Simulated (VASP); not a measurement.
# SiAs5 (P-62m) in VASP: a series of runs, part 2 of 2

VASP 6.6.1.

**4. Single point, PBE**

This run uses another cell than the first one, of 19.12 Å³/atom, 0.979 times its volume.

Contents of INCAR:

```
  PREC = Accurate
  ENCUT = 520
  EDIFF = 1E-6
  ISMEAR = 0
  SIGMA = 0.1
  LREAL = F
  LASPH = T
  NELM = 100
  ALGO = Normal
  ISIF = 2
  LWAVE = F
  LCHARG = F
  GGA = PE
  NBANDS = 24
```

Contents of KPOINTS:

```
regular mesh
0
Gamma
  6 6 4
```

Contents of POSCAR:

```
SiAs5
1.0
    5.0881908949      0.0000000000      0.0000000000
   -2.5440954474      4.4065025743      0.0000000000
    0.0000000000      0.0000000000      5.1164498991
Si As
1 5
Direct
    0.0000000000      0.0000000000      0.5000000000
    0.6986460545      0.0000000000      0.0000000000
    0.0000000000      0.6986460545      0.0000000000
    0.3013539455      0.3013539455      0.0000000000
    0.3333333333      0.6666666667      0.5000000000
    0.6666666667      0.3333333333      0.5000000000
```

Potentials or basis: VASP PAW PBE potentials, release 64 (Si, As).

Command:

```bash
$ cat potpaw_PBE.64/Si/POTCAR potpaw_PBE.64/As/POTCAR > POTCAR
$ mpirun -np 1 vasp_std > vasp.out
```

OUTCAR:

```text
PREC = Accurate
   ENCUT = 520
   EDIFF = 1E-6
   ISMEAR = 0
   LREAL = F
   LASPH = T
   NELM = 100
   ISIF = 2
   GGA = PE

 ion  position               nearest neighbor table
   1  0.000  0.000  0.500-   5 2.94   6 2.94   5 2.94   6 2.94   6 2.94   5 2.94   3 2.98   3 2.98
                             2 2.98   2 2.98   4 2.98   4 2.98
   2  0.699  0.000  0.000-   3 2.66   4 2.66   1 2.98   1 2.98
   3  0.000  0.699  0.000-   2 2.66   4 2.66   1 2.98   1 2.98
   4  0.301  0.301  0.000-   3 2.66   2 2.66   1 2.98   1 2.98
   5  0.333  0.667  0.500-   1 2.94   1 2.94   1 2.94
   6  0.667  0.333  0.500-   1 2.94   1 2.94   1 2.94

  LATTYP: Found a hexagonal cell.
 ALAT       =     5.0881908949
 C/A-ratio  =     1.0055538412

  Lattice vectors:

 A1 = (   5.0881908949,   0.0000000000,   0.0000000000)
 A2 = (  -2.5440954474,   4.4065025743,   0.0000000000)
 A3 = (   0.0000000000,   0.0000000000,   5.1164498991)

Analysis of symmetry for initial positions (statically):
[... 179 lines left out ...]

 val. band max:        6.5378654907   @ k =   0.3333   0.1667   0.5000
 cond. band min:       6.5848564484   @ k =   0.3333  -0.0000   0.0000
 fundamental gap:      0.0469909576
 Fermi energy:         6.5398684684

 k-point     1 :       0.0000    0.0000    0.0000
  band No.  band energies     occupation
      1      -8.3266      2.00000
      2      -4.8460      2.00000
      3      -2.5859      2.00000
      4      -2.5859      2.00000
      5      -2.4834      2.00000
      6      -0.1010      2.00000
[... 556 lines left out ...]
     23      10.4163      0.00000
     24      10.4163      0.00000

------------------------ aborting loop because EDIFF is reached ----------------------------------------

  FORCE on cell =-STRESS in cart. coord.  units (eV):
  Direction    XX          YY          ZZ          XY          YZ          ZX
  --------------------------------------------------------------------------------------
  -------------------------------------------------------------------------------------
  Total        0.0622295      0.0622295     -0.0364635      0.0000000     -0.0000000      0.0000000
  in kB        0.8691214      0.8691214     -0.5092631      0.0000000     -0.0000000      0.0000000
  external PRESSURE =       0.4096599 kB  Pullay stress =       0.0000000 kB

 VOLUME and BASIS-vectors are now :
 -----------------------------------------------------------------------------
  energy-cutoff  :      520.00
  volume of cell :      114.72
      direct lattice vectors                 reciprocal lattice vectors
     5.088190895  0.000000000  0.000000000     0.196533507  0.113468673  0.000000000
    -2.544095447  4.406502574  0.000000000     0.000000000  0.226937346  0.000000000
     0.000000000  0.000000000  5.116449899     0.000000000  0.000000000  0.195448020

 POSITION                                       TOTAL-FORCE (eV/Angst)
 -----------------------------------------------------------------------------------
      0.00000      0.00000      2.55822        -0.000000      0.000000     -0.000000
      3.55484      0.00000      0.00000        -0.010136     -0.000000     -0.000000
     -1.77742      3.07859      0.00000         0.005068     -0.008778      0.000000
      0.76667      1.32792      0.00000         0.005068      0.008778      0.000000
     -0.00000      2.93767      2.55822        -0.000000      0.000000     -0.000000
      2.54410      1.46883      2.55822        -0.000000      0.000000     -0.000000
 -----------------------------------------------------------------------------------
    total drift:                               -0.000000     -0.000000     -0.000000

  FREE ENERGIE OF THE ION-ELECTRON SYSTEM (eV)
  ---------------------------------------------------
  free  energy   TOTEN  =       -25.8325859770 eV

  energy  without entropy=      -25.8149371330  energy(sigma->0) =      -25.82376155
```

OSZICAR:

```text
N       E                     dE             d eps       ncg     rms          rms(c)
DAV:   1     0.911840960930E+02    0.91184E+02   -0.11342E+04  1008   0.101E+03
DAV:   2    -0.191091905523E+02   -0.11029E+03   -0.10364E+03  1328   0.152E+02
DAV:   3    -0.258095532623E+02   -0.67004E+01   -0.65956E+01  1272   0.369E+01
DAV:   4    -0.258710079128E+02   -0.61455E-01   -0.61397E-01  1128   0.408E+00
DAV:   5    -0.258714229470E+02   -0.41503E-03   -0.41502E-03  1240   0.346E-01    0.471E+00
DAV:   6    -0.258419605828E+02    0.29462E-01   -0.24814E-02  1160   0.761E-01    0.275E+00
DAV:   7    -0.258325204301E+02    0.94402E-02   -0.33338E-02  1120   0.788E-01    0.217E-01
DAV:   8    -0.258325442346E+02   -0.23804E-04   -0.15233E-03  1192   0.196E-01    0.933E-02
DAV:   9    -0.258325911504E+02   -0.46916E-04   -0.17101E-04  1056   0.671E-02    0.372E-02
DAV:  10    -0.258325864662E+02    0.46842E-05   -0.42673E-06  1216   0.964E-03    0.823E-03
DAV:  11    -0.258325859770E+02    0.48919E-06   -0.47929E-07   576   0.404E-03
   1 F= -.25832586E+02 E0= -.25823762E+02  d E =-.176488E-01
```

It took 29 s on 1 thread of AMD EPYC 9R45 (Zen 5), shared host; peak memory 0.22 GiB.

What came out:

- Free energy: -25.8326 eV
- Pressure: 0.0 GPa
- Largest force: 0.010 eV/Å

Forces in eV/Å, atoms in the order of the input:
```
Si   0.000  0.000  0.000
As  -0.010  0.000  0.000
As   0.005 -0.009  0.000
As   0.005  0.009  0.000
As   0.000  0.000  0.000
As   0.000  0.000  0.000
```

**5. Relaxation of cell and atoms, PBE**

This run uses another cell than the first one, of 25.87 Å³/atom, 1.324 times its volume.

Contents of INCAR:

```
SYSTEM = SiAs5
  PREC = Accurate
  ENCUT = 600
  EDIFF = 1E-6
  ISMEAR = 0
  SIGMA = 0.1
  LREAL = .False.
  LASPH = .True.
  NELM = 80
  ALGO = Normal
  ISIF = 3
  LWAVE = .False.
  LCHARG = .False.
  GGA = PE
  IBRION = 2
  NSW = 90
  EDIFFG = -0.04
```

Contents of KPOINTS:

```
regular mesh
0
Gamma
  3 3 4
  0 0 0
```

Contents of POSCAR:

```
SiAs5
1.0
    5.8324116000      0.0000000000      0.0000000000
   -2.9162058000      5.0510166100      0.0000000000
    0.0000000000      0.0000000000      5.2692788900
Si As
1 5
Direct
    0.0000000000      0.0000000000      0.5000000000
    0.6605330100      0.0000000000      0.0000000000
    0.0000000000      0.6605330100      0.0000000000
    0.3394669900      0.3394669900      0.0000000000
    0.3333333300      0.6666666700      0.5000000000
    0.6666666700      0.3333333300      0.5000000000
```

Potentials or basis: VASP PAW PBE potentials, release 64 (Si, As).

Command:

```bash
$ cat potpaw_PBE.64/Si/POTCAR potpaw_PBE.64/As/POTCAR > POTCAR
$ mpirun -np 1 vasp_std > vasp.out
```

OUTCAR:

```text
SYSTEM = SiAs5
   PREC = Accurate
   ENCUT = 600
   EDIFF = 1E-6
   ISMEAR = 0
   LREAL = .False.
   LASPH = .True.
   NELM = 80
   ISIF = 3
   GGA = PE
   IBRION = 2
   NSW = 90
   EDIFFG = -0.04

 ion  position               nearest neighbor table
   1  0.000  0.000  0.500-
   2  0.661  0.000  0.000-
   3  0.000  0.661  0.000-
   4  0.339  0.339  0.000-
   5  0.333  0.667  0.500-
   6  0.667  0.333  0.500-

  LATTYP: Found a hexagonal cell.
 ALAT       =     5.8324116000
 C/A-ratio  =     0.9034477076

  Lattice vectors:

 A1 = (   5.8324116000,   0.0000000000,   0.0000000000)
 A2 = (  -2.9162058000,   5.0510166100,   0.0000000000)
 A3 = (   0.0000000000,   0.0000000000,   5.2692788900)

Analysis of symmetry for initial positions (statically):
=====================================================================
 Subroutine PRICEL returns:
 Original cell was already a primitive cell.

 Routine SETGRP: Setting up the symmetry group for a
 hexagonal supercell.

 Subroutine GETGRP returns: Found 12 space group operations
 (whereof 12 operations were pure point group operations)
 out of a pool of 24 trial point group operations.

The static configuration has the point symmetry D_3h.

Analysis of symmetry for dynamics (positions and initial velocities):
=====================================================================
[... 150 lines left out ...]
  free energy    TOTEN  =       -23.27886812 eV

  energy without entropy =      -23.26355083  energy(sigma->0) =      -23.27120947

 E-fermi :   3.5131     XC(G=0):  -9.3803

 val. band max:        3.4312300002   @ k =   0.3333   0.0000   0.0000
 cond. band min:       3.5237283833   @ k =   0.3333   0.0000   0.5000
 fundamental gap:      0.0924983831
 Fermi energy:         3.5131120630

 k-point     1 :       0.0000    0.0000    0.0000
  band No.  band energies     occupation
      1      -9.0439      2.00000
      2      -6.1664      2.00000
      3      -5.9128      2.00000
      4      -5.9011      2.00000
      5      -5.9011      2.00000
      6      -2.7688      2.00000
[... 291 lines left out ...]
  FREE ENERGIE OF THE ION-ELECTRON SYSTEM (eV)
  ---------------------------------------------------
  free  energy   TOTEN  =       -25.4935838513 eV

  energy  without entropy=      -25.4649542895  energy(sigma->0) =      -25.47926907

[... ionic steps 4 to 18 ...]

--------------------------------------- Ionic step       19  -------------------------------------------

 number of electron      29.0000000 magnetization

------------------------ aborting loop because EDIFF is reached ----------------------------------------
[... 75 lines left out ...]
--------------------------------------- Ionic step       21  -------------------------------------------

 number of electron      29.0000000 magnetization

 Free energy of the ion-electron system (eV)
  ---------------------------------------------------
  ext. energy  EPLUGINS =         0.00000000
  ---------------------------------------------------
  free energy    TOTEN  =       -26.02672837 eV

  energy without entropy =      -26.00151326  energy(sigma->0) =      -26.01412082

 E-fermi :   6.3365     XC(G=0): -10.5067

 val. band max:        6.1546965555   @ k =   0.0000   0.0000   0.0000
 cond. band min:       6.3563781683   @ k =   0.3333   0.0000   0.2500
 fundamental gap:      0.2016816128
 Fermi energy:         6.3364838211

 k-point     1 :       0.0000    0.0000    0.0000
  band No.  band energies     occupation
      1      -8.5309      2.00000
      2      -5.3953      2.00000
      3      -2.6815      2.00000
      4      -2.6815      2.00000
      5      -2.5576      2.00000
      6      -0.2738      2.00000
[... 211 lines left out ...]
  FREE ENERGIE OF THE ION-ELECTRON SYSTEM (eV)
  ---------------------------------------------------
  free  energy   TOTEN  =       -26.0267283724 eV

  energy  without entropy=      -26.0015132619  energy(sigma->0) =      -26.01412082

 reached required accuracy - stopping structural energy minimisation
```

CONTCAR:

```text
SiAs5
   1.00000000000000
     5.0729451672752086    0.0000000000000000    0.0000000000000000
    -2.5364725836376043    4.3932993862971532    0.0000000000000000
     0.0000000000000000    0.0000000000000000    5.2585612917627982
  Si              As
     1     5
Direct
     0.0000000000000000    0.0000000000000000    0.5000000000000000
     0.7094769096870353    0.0000000000000000    1.0000000000000000
     0.0000000000000537    0.7094769096871429    0.0000000000000000
     0.2905230903129108    0.2905230903128569    0.0000000000000000
     0.3333333300000021    0.6666666699999979    0.5000000000000000
     0.6666666699999979    0.3333333300000021    0.5000000000000000

  0.00000000E+00  0.00000000E+00  0.00000000E+00
  0.00000000E+00  0.00000000E+00  0.00000000E+00
  0.00000000E+00  0.00000000E+00  0.00000000E+00
  0.00000000E+00  0.00000000E+00  0.00000000E+00
  0.00000000E+00  0.00000000E+00  0.00000000E+00
  0.00000000E+00  0.00000000E+00  0.00000000E+00
```

Run time: 5.3 min. Hardware: 1 thread of AMD EPYC 9R45 (Zen 5), shared host; peak memory 0.29 GiB.

What came out:

```yaml
Free_energy: -26.0267 eV
Relaxed_volume: 19.53 Å³/atom
Relaxed_cell: a = 5.073 Å, b = 5.073 Å, c = 5.259 Å, α = 90.00°, β = 90.00°, γ = 120.00°
Space_group_after_relaxing_to_0.05_Å: P-62m (No. 189)
Energy_gained_by_relaxing: 458.0 meV/atom
Ionic_steps: 21
Pressure_after_relaxing: -0.1 GPa
Largest_force_after_relaxing: 0.035 eV/Å
```

Forces in eV/Å, atoms in the order of the input:
```
Si   0.000  0.000  0.000
As   0.035  0.000  0.000
As  -0.017  0.030  0.000
As  -0.017 -0.030  0.000
As   0.000  0.000  0.000
As   0.000  0.000  0.000
```

Stress tensor (GPa, compression positive):
```
-0.01  0.00  0.00
 0.00 -0.01  0.00
 0.00  0.00 -0.23
```

Step by step:
| step | energy change (eV) | largest force (eV/Å) | pressure (GPa) | volume (Å³) |
| --- | --- | --- | --- | --- |
| 1 | 0.0000 | 0.0494 | -12.69 | 155.23 |
| 2 | -2.2113 | 0.3243 | -0.44 | 113.58 |
| 3 | -2.2147 | 0.3457 | 0.21 | 112.46 |
| 4 | -2.4063 | 0.3702 | 0.51 | 111.21 |
| 5 | -2.3143 | 0.3891 | 5.33 | 107.85 |
| 6 | -2.4488 | 0.4738 | 1.78 | 109.62 |
| 7 | -2.4507 | 0.3934 | 0.85 | 110.59 |
| 8 | -2.4603 | 0.4259 | 1.23 | 110.12 |
| 9 | -2.4999 | 0.4691 | -0.49 | 112.55 |
| 10 | -2.5263 | 0.6452 | -3.32 | 117.93 |
| 11 | -2.5384 | 0.6598 | -3.35 | 118.16 |
| 12 | -2.5766 | 0.6896 | -3.38 | 118.87 |
| 13 | -2.6598 | 0.6388 | -3.09 | 120.28 |
| 14 | -2.6711 | 0.5156 | -1.58 | 123.12 |
| 15 | -2.7081 | 0.3075 | -2.67 | 121.50 |
| 16 | -2.7119 | 0.1115 | -2.41 | 121.98 |
| 17 | -2.7310 | 0.0906 | -1.70 | 120.39 |
| 18 | -2.7473 | 0.0517 | -0.29 | 117.54 |
| 19 | -2.7477 | 0.0454 | -0.04 | 117.09 |
| 20 | -2.7477 | 0.0467 | -0.09 | 117.18 |
| 21 | -2.7479 | 0.0349 | -0.08 | 117.20 |

Final structure:
```yaml
crystal:
  lattice:
    - [5.07295, 0.00000, 0.00000]
    - [-2.53647, 4.39330, 0.00000]
    - [0.00000, 0.00000, 5.25856]
  atoms:
    - { symbol: Si, position: [0.00000, 0.00000, 0.50000] }
    - { symbol: As, position: [0.70948, 0.00000, 0.00000] }
    - { symbol: As, position: [0.00000, 0.70948, 0.00000] }
    - { symbol: As, position: [0.29052, 0.29052, 0.00000] }
    - { symbol: As, position: [0.33333, 0.66667, 0.50000] }
    - { symbol: As, position: [0.66667, 0.33333, 0.50000] }
```

Caveat: the k points lie up to 0.48 Å⁻¹ apart in the final cell; the volume moved by over 15 % at a fixed basis, so the end points are rough; the bands computed are all filled at some k points, so no gap is given.

**6. The runs side by side**

```tsv
task	cell	k mesh	cutoff (eV)	gap on the mesh (eV)	pressure (GPa)	largest force (eV/Å)
single point	a = 5.077, b = 5.077, c = 5.251 Å, angles 90.0, 90.0, 120.0°, 6 atoms	3 × 3 × 4	520	none	0.1	0.05
single point	a = 5.832, b = 5.832, c = 5.269 Å, angles 90.0, 90.0, 120.0°, 6 atoms	3 × 3 × 4	520	none	-12.7	0.05
single point	a = 5.088, b = 5.088, c = 5.116 Å, angles 90.0, 90.0, 120.0°, 6 atoms	6 × 6 × 4	520	none	0.0	0.01
relaxation of cell and atoms	relaxed from a = 5.832, b = 5.832, c = 5.269 Å, angles 90.0, 90.0, 120.0°, 6 atoms	3 × 3 × 4	600	-	-0.1	0.03
```

Alike in all rows: level PBE; potentials or basis VASP PAW PBE potentials, release 64 (Si, As); no spin polarisation; smearing gaussian 0.1 eV.

Caveats: some runs use coarse meshes; the volume moved by over 15 % at a fixed basis, so the end points are rough (some runs); the bands computed are all filled at some k points, so no gap is given (some runs).

Absolute energies hang on the potentials; compare differences alone.

Refining the calculation:

There is a warning in the output of one of the VASP runs behind these results (SiAs5, PBE, 3×3×4 mesh):

```
Your highest band is occupied at some k-points! Unless you are
performing a calculation for an insulator or semiconductor, without
unoccupied bands, you have included TOO FEW BANDS!! Please increase
the parameter NBANDS in file INCAR to ensure that the highest band
is unoccupied at all k-points. It is always recommended to include
a few unoccupied bands to accelerate the convergence of
molecular-dynamics runs (even for insulators or semiconductors),
since the presence of unoccupied bands improves wavefunction
prediction and helps to suppress 'band-crossings'.
```

With 18 bands the highest one wasn't always empty. A run without an empty band can't tell whether further states should be occupied, and if they should, its results are off.

So the calculation was run again with this line in the INCAR, all else as before:

```
NBANDS = 26
```

The warning no longer appears.

|  | first run | second run |
| --- | --- | --- |
| energy per atom, σ → 0 (eV) | -4.3357 | -4.3391 |
| relaxed volume per atom (Å³) | 19.53 | 19.56 |
| relaxed length of the first cell vector (Å) | 5.073 | 5.082 |
| relaxed length of the third cell vector (Å) | 5.259 | 5.247 |

With the change the energy per atom falls by 0.0034 eV. As far as this setting goes, the second run's values are the better ones. But the second run ends far from its input cell, whose plane waves it kept, so it should be relaxed again from there. The other settings and the input cell are as before, and weren't tested.

Both runs used VASP 6.6.1, the later one in a build with local bug fixes that don't change this comparison. The second took 7.6 min on one core of an Intel Xeon Platinum 8259CL, on a shared host.
